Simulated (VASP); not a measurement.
The system is Ir.

```
Ir
1.0
     2.71486    0.00000    0.00000
    -1.35743    2.35114    0.00000
     0.00000    0.00000    8.86674
Ir
4
Direct
  0.00000 0.00000 0.00000
  0.00000 0.00000 0.50000
  0.33333 0.66667 0.25000
  0.66667 0.33333 0.75000
```

This isn't the form of Ir at room conditions, which is fcc.

```yaml
Program: VASP 6.6.1
Task: relaxation of cell and atoms
Functional: RPBE
Potentials_or_basis: VASP PAW PBE potentials, release 64 (Ir)
Cutoff: 600 eV
k_mesh: 13 × 13 × 4
Occupations: fermi-dirac, width 0.1 eV
Spin: no spin polarisation
```

At the start: pressure 14.9 GPa; volume 14.15 Å³/atom.

Task: How do energy, volume and symmetry change on relaxing?

Result: Over 4 steps the energy falls by 26.1 meV/atom and the volume is 14.74 Å³/atom (+4.2 %); space group P6_3/mmc (No. 194, to 0.1 Å) before and after.

Step by step:
```
step  energy change (eV)  largest force (eV/Å)  pressure (GPa)  volume (Å³)
   1              0.0000                0.0000           14.89        56.60
   2              0.9696                0.0000          -32.35        68.07
   3             -0.1040                0.0000           -0.86        59.10
   4             -0.1044                0.0000           -0.06        58.96
```

Final structure:
```
Ir
1.0
     2.75190    0.00000    0.00000
    -1.37595    2.38322    0.00000
     0.00000    0.00000    8.98955
Ir
4
Direct
  0.00000 0.00000 0.00000
  0.00000 0.00000 0.50000
  0.33333 0.66667 0.25000
  0.66667 0.33333 0.75000
```

Caveat: the highest band isn't always empty, so the run may have too few bands; the PAW data sets were made with another functional, which shifts forces and pressure a little.

Run time: the RPBE cell relaxation behind this (4 atoms in its input) took 7.2 min (wall time) on one MPI rank of Intel Xeon 8259CL. The command was `mpirun -np 1 vasp_std > vasp.out`. The host was shared with other jobs.

Checking the settings:

The output of the VASP run above holds a warning:

```
Your highest band is occupied at some k-points! Unless you are
performing a calculation for an insulator or semiconductor, without
unoccupied bands, you have included TOO FEW BANDS!! Please increase
the parameter NBANDS in file INCAR to ensure that the highest band
is unoccupied at all k-points. It is always recommended to include
a few unoccupied bands to accelerate the convergence of
molecular-dynamics runs (even for insulators or semiconductors),
since the presence of unoccupied bands improves wavefunction
prediction and helps to suppress 'band-crossings'.
```

With 22 bands the highest one wasn't always empty. A run without an empty band can't tell whether further states should be occupied, and if they should, its results are off.

The run was repeated with this line in the INCAR, and nothing else changed:

```
NBANDS = 31
```

The warning no longer appears.

|  | first run | second run |
| --- | --- | --- |
| relaxed volume per atom (Å³) | 14.74 | 14.74 |
| relaxed length of the first cell vector (Å) | 2.752 | 2.752 |
| relaxed length of the third cell vector (Å) | 8.990 | 8.990 |

Here the values hardly move, which could only be known by checking.

Both runs used VASP 6.6.1, the later one in a build with local bug fixes. The second took 231 s on one core of an Intel Xeon 6975P-C, on a shared host.
